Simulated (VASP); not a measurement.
# Ga2O3 (R-3c) in VASP: settings compared

Aim: see how the results for Ga2O3 move with the level of theory and the settings. Levels: PBEsol, PBE, LDA. Tasks: band structure.

All numbers are computed with VASP 6.6.1; they aren't measurements. Logs are shortened: lines on timing, memory, paths and dates and some standing lists are left out, and cuts for length are marked.

**1. Starting point**

The structure is trigonal, space group R-3c (No. 167). Conventional cell: a = 5.005 Å, b = 5.005 Å, c = 13.423 Å, α = 90.00°, β = 90.00°, γ = 120.00°. Ga (site symmetry 3) has 6 O at 1.93 to 2.08 Å as nearest neighbours. O (site symmetry 2) is surrounded by 4 Ga at 1.93 to 2.08 Å.

The cell is a database's computed one.

**2. Band structure, PBEsol**

POSCAR reads:

```
Ga2O3                                   
1.0
    2.5022745633      1.4446888913      4.4743515076
   -2.5022745633      1.4446888913      4.4743515076
    0.0000000000     -2.8893777827      4.4743515076
  Ga              O             
     4     6
Direct
     0.6440293328030524    0.6440293328030524    0.6440293328030524
     0.8559706671969476    0.8559706671969476    0.8559706671969476
     0.1440293328030524    0.1440293328030524    0.1440293328030524
     0.3559706671969476    0.3559706671969476    0.3559706671969476
     0.4465644509564859    0.0534355490435141    0.7500000000000000
     0.9465644509564917    0.2500000000000057    0.5534355490435027
     0.0534355490435084    0.7499999999999942    0.4465644509564974
     0.7500000000000058    0.4465644509564917    0.0534355490435026
     0.2499999999999943    0.5534355490435083    0.9465644509564973
     0.5534355490435141    0.9465644509564859    0.2500000000000000
```

INCAR.step1 reads:

```
SYSTEM = Ga2O3
PREC     = Accurate       ! precision mode
ENCUT    = 520            ! plane-wave cutoff, eV
EDIFF    = 1E-6           ! SCF threshold, eV
ISMEAR   = 0              ! smearing method
SIGMA    = 0.02           ! smearing width, eV
LREAL    = .False.        ! projectors in reciprocal space
LASPH    = .True.         ! aspherical terms in the spheres
NELM     = 60             ! most SCF steps
ALGO     = Normal         ! electronic algorithm
ISIF     = 2              ! what is computed and relaxed
LWAVE    = .False.        ! write WAVECAR
LCHARG   = .True.         ! write CHGCAR
GGA      = PS             ! functional
KPAR     = 2
```

KPOINTS.step1 reads:

```
Automatic mesh
0
Gamma
  2 2 2
  0 0 0
```

INCAR.step2 reads:

```
SYSTEM = Ga2O3
PREC     = Accurate       ! precision mode
ENCUT    = 520            ! plane-wave cutoff, eV
EDIFF    = 1E-6           ! SCF threshold, eV
ISMEAR   = 0              ! smearing method
SIGMA    = 0.05           ! smearing width, eV
LREAL    = .False.        ! projectors in reciprocal space
LASPH    = .True.         ! aspherical terms in the spheres
NELM     = 60             ! most SCF steps
ALGO     = Normal         ! electronic algorithm
ISIF     = 2              ! what is computed and relaxed
LWAVE    = .False.        ! write WAVECAR
LCHARG   = .False.        ! write CHGCAR
GGA      = PS             ! functional
ICHARG   = 11             ! starting density
KPAR     = 2
```

KPOINTS.step2 reads:

```
path GLB1,BZGX,QFP1Z,LP
20
line-mode
reciprocal
 0.0000000000  0.0000000000  0.0000000000  G
 0.5000000000  0.0000000000  0.0000000000  L

 0.5000000000  0.0000000000  0.0000000000  L
 0.5000000000  0.2337696953 -0.2337696953  B1

 0.7662303047  0.5000000000  0.2337696953  B
 0.5000000000  0.5000000000  0.5000000000  Z

 0.5000000000  0.5000000000  0.5000000000  Z
 0.0000000000  0.0000000000  0.0000000000  G

 0.0000000000  0.0000000000  0.0000000000  G
 0.3668848476  0.0000000000 -0.3668848476  X

 0.6331151524  0.3668848476  0.0000000000  Q
 0.5000000000  0.5000000000  0.0000000000  F

 0.5000000000  0.5000000000  0.0000000000  F
 0.6331151524  0.6331151524  0.2337696953  P1

 0.6331151524  0.6331151524  0.2337696953  P1
 0.5000000000  0.5000000000  0.5000000000  Z

 0.5000000000  0.0000000000  0.0000000000  L
 0.7662303047  0.3668848476  0.3668848476  P
```

Potentials or basis: VASP PAW PBE potentials, release 64 (Ga_d, O).

Started as:

```console
$ cat potpaw_PBE.64/Ga_d/POTCAR potpaw_PBE.64/O/POTCAR > POTCAR
$ cp INCAR.step1 INCAR
$ cp KPOINTS.step1 KPOINTS
$ mpirun -np 4 vasp_std > vasp.out
$ cp INCAR.step2 INCAR
$ cp KPOINTS.step2 KPOINTS
$ mpirun -np 4 vasp_std > vasp.out
```

OUTCAR:

```text
SYSTEM = Ga2O3
   PREC = Accurate
   ENCUT = 520
   EDIFF = 1E-6
   ISMEAR = 0
   LREAL = .False.
   LASPH = .True.
   NELM = 60
   ISIF = 2
   GGA = PS
   ICHARG = 11

 ion  position               nearest neighbor table
   1  0.644  0.644  0.644-   9 1.93  10 1.93   6 1.93   7 2.08   8 2.08   5 2.08   2 2.84
   2  0.856  0.856  0.856-   6 1.93  10 1.93   9 1.93   8 2.08   7 2.08   5 2.08   1 2.84
   3  0.144  0.144  0.144-   7 1.93   5 1.93   8 1.93   9 2.08   6 2.08  10 2.08   4 2.84
   4  0.356  0.356  0.356-   8 1.93   5 1.93   7 1.93   6 2.08   9 2.08  10 2.08   3 2.84
   5  0.447  0.053  0.750-   3 1.93   4 1.93   1 2.08   2 2.08
   6  0.947  0.250  0.553-   2 1.93   1 1.93   4 2.08   3 2.08
   7  0.053  0.750  0.447-   3 1.93   4 1.93   1 2.08   2 2.08
   8  0.750  0.447  0.053-   4 1.93   3 1.93   2 2.08   1 2.08
   9  0.250  0.553  0.947-   1 1.93   2 1.93   3 2.08   4 2.08
  10  0.553  0.947  0.250-   1 1.93   2 1.93   3 2.08   4 2.08

  LATTYP: Found a trigonal (rhomboedric) cell.
 ALAT       =     5.3261923920
 COS(alpha) =     0.5585655554

  Lattice vectors:

 A1 = (   2.5022745633,   1.4446888913,   4.4743515076)
 A2 = (  -2.5022745633,   1.4446888913,   4.4743515076)
 A3 = (   0.0000000000,  -2.8893777827,   4.4743515076)

Analysis of symmetry for initial positions (statically):
=====================================================================
 Subroutine PRICEL returns:
 Original cell was already a primitive cell.

 Routine SETGRP: Setting up the symmetry group for a
 trigonal (rhombohedral) supercell.

 Subroutine GETGRP returns: Found 12 space group operations
 (whereof  6 operations were pure point group operations)
 out of a pool of 12 trial point group operations.

The static configuration has the point symmetry S_6 .
 The point group associated with its full space group is D_3d.

Analysis of symmetry for dynamics (positions and initial velocities):
=====================================================================
 Subroutine PRICEL returns:
 Original cell was already a primitive cell.

 Routine SETGRP: Setting up the symmetry group for a
 trigonal (rhombohedral) supercell.

 Subroutine GETGRP returns: Found 12 space group operations
 (whereof  6 operations were pure point group operations)
 out of a pool of 12 trial point group operations.

The dynamic configuration has the point symmetry S_6 .
 The point group associated with its full space group is D_3d.

 Subroutine INISYM returns: Found 12 space group operations
 (whereof  6 operations are pure point group operations),
 and found     1 'primitive' translations

----------------------------------------------------------------------------------------

                                     Primitive cell

  volume of cell :      97.0489

  direct lattice vectors                    reciprocal lattice vectors
     2.502274563  1.444688891  4.474351508     0.199818200  0.115365092  0.074498692
    -2.502274563  1.444688891  4.474351508    -0.199818200  0.115365092  0.074498692
     0.000000000 -2.889377783  4.474351508     0.000000000 -0.230730184  0.074498692

  length of vectors
     5.326192392  5.326192392  5.326192391     0.242459219  0.242459219  0.242459219

  position of ions in fractional coordinates (direct lattice)
     0.644029333  0.644029333  0.644029333
     0.855970667  0.855970667  0.855970667
     0.144029333  0.144029333  0.144029333
     0.355970667  0.355970667  0.355970667
     0.446564451  0.053435549  0.750000000
     0.946564451  0.250000000  0.553435549
     0.053435549  0.750000000  0.446564451
     0.750000000  0.446564451  0.053435549
     0.250000000  0.553435549  0.946564451
     0.553435549  0.946564451  0.250000000

  ion indices of the primitive-cell ions
   primitive index   ion index
                 1           1
                 2           2
                 3           3
                 4           4
                 5           5
                 6           6
                 7           7
                 8           8
                 9           9
                10          10

----------------------------------------------------------------------------------------

 KPOINTS: path GLB1,BZGX,QFP1Z,LP

Interpolating k-points between supplied coordinates.

 Line segments in fractional coordinates (reciprocal lattice):
    0.000000  0.000000  0.000000  ...  0.500000  0.000000  0.000000
    0.500000  0.000000  0.000000  ...  0.500000  0.233770 -0.233770
    0.766230  0.500000  0.233770  ...  0.500000  0.500000  0.500000
    0.500000  0.500000  0.500000  ...  0.000000  0.000000  0.000000
    0.000000  0.000000  0.000000  ...  0.366885  0.000000 -0.366885
    0.633115  0.366885  0.000000  ...  0.500000  0.500000  0.000000
    0.500000  0.500000  0.000000  ...  0.633115  0.633115  0.233770
    0.633115  0.633115  0.233770  ...  0.500000  0.500000  0.500000
    0.500000  0.000000  0.000000  ...  0.766230  0.366885  0.366885

 Generated    20 points on each line segment, for a total of    180 k-points:

 Following reciprocal coordinates:
            Coordinates               Weight
  0.000000  0.000000  0.000000      0.005556
  0.026316  0.000000  0.000000      0.005556
  0.052632  0.000000  0.000000      0.005556
  0.078947  0.000000  0.000000      0.005556
  0.105263  0.000000  0.000000      0.005556
  0.131579  0.000000  0.000000      0.005556
[... 16 lines left out ...]
  0.500000  0.024607 -0.024607      0.005556
  0.500000  0.036911 -0.036911      0.005556
 [... further k-points ...]
   k-points           NKPTS =    180   k-points in BZ     NKDIM =    180   number of bands    NBANDS=     52
   number of dos      NEDOS =    301   number of ions     NIONS =     10
   total plane-waves  NPLWV =  64000
   dimension x,y,z NGX =    40 NGY =   40 NGZ =   40
   dimension x,y,z NGXF=    80 NGYF=   80 NGZF=   80
   ions per type =               4   6
   NGX,Y,Z   is equivalent  to a cutoff of  12.49, 12.49, 12.49 a.u.
   NGXF,Y,Z  is equivalent  to a cutoff of  24.97, 24.97, 24.97 a.u.
 SYSTEM =  Ga2O3
   PREC   = accura    normal or accurate (medium, high low for compatibility)
   ISTART =      0    job   : 0-new  1-cont  2-samecut
   ICHARG =     11    charge: 1-file 2-atom 10-const
   ISPIN  =      1    spin polarized calculation?
   LNONCOLLINEAR =      F non collinear calculations
   LSORBIT =      F    spin-orbit coupling
   LASPH  =      T    aspherical Exc in radial PAW
   ENCUT  =  520.0 eV  38.22 Ry    6.18 a.u.   9.90  9.90  9.90*2*pi/ulx,y,z
   NELM   =     60;   NELMIN=  2; NELMDL=  0     # of ELM steps
   EDIFF  = 0.1E-05   stopping-criterion for ELM
   LREAL  =      F    real-space projection
   EDIFFG = 0.1E-04   stopping-criterion for IOM
   NSW    =      0    number of steps for IOM
   IBRION =     -1    ionic relax: 0-MD 1-quasi-New 2-CG
   NFREE  =      0    steps in history (QN), initial steepest desc. (CG)
   ISIF   =      2    stress and relaxation
   ISYM   =      2    0-nonsym 1-usesym 2-fastsym
   POTIM  = 0.5000    time-step for ionic-motion
   TEBEG  =    0.0;   TEEND  =   0.0 temperature during run
   PSTRESS=    0.0 pullay stress
   NELECT =      88.0000    total number of electrons
   NUPDOWN=      -1.0000    fix difference up-down
   EMIN   =  10.00;   EMAX   =-10.00  energy-range for DOS
   EFERMI =   0.00;   METHOD = LEGACY
   ISMEAR =     0;   SIGMA  =   0.05  broadening in eV -4-tet -1-fermi 0-gaus
   EFERMI_NEDOS =   21; number of points for ismear=-14 and -15
   IALGO  =     38    algorithm
   IMIX   =      4    mixing-type and parameters
     AMIX     =   0.40;   BMIX     =  1.00
     AMIX_MAG =   1.60;   BMIX_MAG =  1.00
  volume/ion in A,a.u.               =       9.70        65.49
  Fermi-wavevector in a.u.,A,eV,Ry     =   1.584548  2.994362 34.161421  2.510794
  Thomas-Fermi vector in A             =   2.684149
   LORBIT       =      0    0 simple, 1 ext, 2 COOP (PROOUT), +10 PAW based schemes
   GGA     = PS    functional components
   LHFCALC =     F    Hartree Fock is set to
   AEXX    =    0.0000 exact exchange contribution
   IVDW    =     0    specifies the selected vdW correction
   LEPSILON=     F    determine dielectric tensor
   LRPA    =     F    only Hartree local field effects (RPA)
 non-spin polarized calculation
 Gauss-broadening in eV      SIGMA  =   0.05
  energy-cutoff  :      520.00
  volume of cell :       97.05
 maximum number of plane-waves:      2644
 NGX is ok and might be reduce to    40

 number of electron      87.9999980 magnetization

 Free energy of the ion-electron system (eV)
  ---------------------------------------------------
  ext. energy  EPLUGINS =         0.00000000
  ---------------------------------------------------
  free energy    TOTEN  =       -63.84460146 eV

  energy without entropy =      -63.84460146  energy(sigma->0) =      -63.84460146

 E-fermi :   4.5715     XC(G=0): -12.4348

 val. band max:        4.3650836090   @ k =   0.1738   0.0000  -0.1738
 cond. band min:       7.0550824741   @ k =   0.0000   0.0000   0.0000
 fundamental gap:      2.6899988651
 Fermi energy:         4.5715446225

 k-point     1 :       0.0000    0.0000    0.0000
  band No.  band energies     occupation
      1     -14.5727      2.00000
      2     -12.5351      2.00000
      3     -12.5351      2.00000
      4     -12.4963      2.00000
      5     -12.4890      2.00000
      6     -12.4890      2.00000
[... 44 lines left out ...]
     51      14.5445      0.00000
     52      15.1219      0.00000

 k-point     2 :       0.0263    0.0000    0.0000
  band No.  band energies     occupation
      1     -14.5694      2.00000
      2     -12.5362      2.00000
      3     -12.5353      2.00000
      4     -12.5062      2.00000
      5     -12.4893      2.00000
      6     -12.4822      2.00000
[... 44 lines left out ...]
     51      14.6836      0.00000
     52      15.1028      0.00000
[... 1153 lines left out ...]
     51      14.6142      0.00000
     52      14.6143      0.00000

 k-point    24 :       0.5000    0.0369   -0.0369
  band No.  band energies     occupation
      1     -13.5718      2.00000
      2     -13.5718      2.00000
      3     -12.6074      2.00000
      4     -12.6074      2.00000
      5     -12.4957      2.00000
      6     -12.4957      2.00000
[... 44 lines left out ...]
     51      14.6552      0.00000
     52      14.6633      0.00000

 [... further k-points ...]
[... 5 lines left out ...]
  --------------------------------------------------------------------------------------
  -------------------------------------------------------------------------------------
  Total        0.0998066      0.0998066      0.5926536     -0.0000000     -0.0000000     -0.0000000
  in kB        1.6477033      1.6477033      9.7840996     -0.0000000     -0.0000000     -0.0000000
  external PRESSURE =       4.3598354 kB  Pullay stress =       0.0000000 kB

 VOLUME and BASIS-vectors are now :
 -----------------------------------------------------------------------------
  energy-cutoff  :      520.00
  volume of cell :       97.05
      direct lattice vectors                 reciprocal lattice vectors
     2.502274563  1.444688891  4.474351508     0.199818200  0.115365092  0.074498692
    -2.502274563  1.444688891  4.474351508    -0.199818200  0.115365092  0.074498692
     0.000000000 -2.889377783  4.474351508     0.000000000 -0.230730184  0.074498692

 POSITION                                       TOTAL-FORCE (eV/Angst)
 -----------------------------------------------------------------------------------
      0.00000     -0.00000      8.64484        -0.000000     -0.000000      0.015215
      0.00000     -0.00000     11.48974        -0.000000      0.000000     -0.015215
      0.00000     -0.00000      1.93331        -0.000000     -0.000000      0.015215
      0.00000     -0.00000      4.77821        -0.000000      0.000000     -0.015215
      0.98372     -1.44469      5.59294         0.032134      0.000000     -0.000000
      1.74300      0.12958      7.83012         0.016067      0.027829     -0.000000
     -1.74300     -0.12958      5.59294        -0.016067     -0.027829     -0.000000
      0.75928      1.57427      5.59294        -0.016067      0.027829     -0.000000
     -0.75928     -1.57427      7.83012         0.016067     -0.027829     -0.000000
     -0.98372      1.44469      7.83012        -0.032134     -0.000000      0.000000
 -----------------------------------------------------------------------------------
    total drift:                                0.000000      0.000000     -0.000000

  FREE ENERGIE OF THE ION-ELECTRON SYSTEM (eV)
  ---------------------------------------------------
  free  energy   TOTEN  =       -63.8446014608 eV

  energy  without entropy=      -63.8446014608  energy(sigma->0) =      -63.84460146
```

Wall time 97 s (4 MPI ranks of Intel Xeon 6975P-C (Granite Rapids), shared host); peak memory 0.46 GiB.

What came out:

```yaml
Band_gap_on_the_k_mesh: 2.84 eV, indirect (least direct gap 2.95 eV)
Band_gap_along_the_path: 2.69 eV, indirect (least direct gap 2.95 eV)
```

Levels at the corners of the path, in eV from the valence-band top:
```
point  band 40  band 41  band 42  band 43  band 44  band 45  band 46  band 47  band 48  band 49
    Γ    -0.33    -0.33    -0.31    -0.26    -0.26     2.69     6.57     6.66     8.75    10.04
    L    -1.22    -0.99    -0.99    -0.15    -0.15     6.30     6.30     6.61     6.61     9.70
    L    -1.22    -0.99    -0.99    -0.15    -0.15     6.30     6.30     6.61     6.61     9.70
   B1    -1.01    -0.58    -0.58    -0.34    -0.34     6.58     6.58     7.12     7.12     8.62
    B    -1.01    -0.58    -0.58    -0.34    -0.34     6.58     6.58     7.12     7.12     8.62
    Z    -1.49    -0.32    -0.32    -0.32    -0.32     5.75     5.75     7.72     7.72     9.27
    Z    -1.49    -0.32    -0.32    -0.32    -0.32     5.75     5.75     7.72     7.72     9.27
    Γ    -0.33    -0.33    -0.31    -0.26    -0.26     2.69     6.57     6.66     8.75    10.04
    Γ    -0.33    -0.33    -0.31    -0.26    -0.26     2.69     6.57     6.66     8.75    10.04
    X    -0.70    -0.62    -0.51    -0.50    -0.18     6.39     6.48     7.05     7.10     8.59
    Q    -0.70    -0.62    -0.51    -0.50    -0.18     6.39     6.48     7.05     7.10     8.59
    F    -1.05    -0.88    -0.70    -0.25    -0.15     6.45     6.64     7.45     7.61     8.58
    F    -1.05    -0.88    -0.70    -0.25    -0.15     6.45     6.64     7.45     7.61     8.58
   P1    -1.01    -0.73    -0.63    -0.48    -0.31     6.46     6.97     7.05     7.44     8.28
   P1    -1.01    -0.73    -0.63    -0.48    -0.31     6.46     6.97     7.05     7.44     8.28
    Z    -1.49    -0.32    -0.32    -0.32    -0.32     5.75     5.75     7.72     7.72     9.27
    L    -1.22    -0.99    -0.99    -0.15    -0.15     6.30     6.30     6.61     6.61     9.70
    P    -1.01    -0.73    -0.63    -0.48    -0.31     6.46     6.97     7.05     7.44     8.28
```

Caveat: the k mesh is coarse (spacing up to 0.76 Å⁻¹), so the values aren't converged; the log is that of the step along the path at fixed density, whose energy, stress, charges and moments have no meaning; the PAW data sets were made with another functional, which shifts forces and pressure a little; the mesh misses the band edges, which the band path finds closer together. As with any semilocal functional, this PBEsol gap is likely too small.

(Continued in part 2 of 2.)
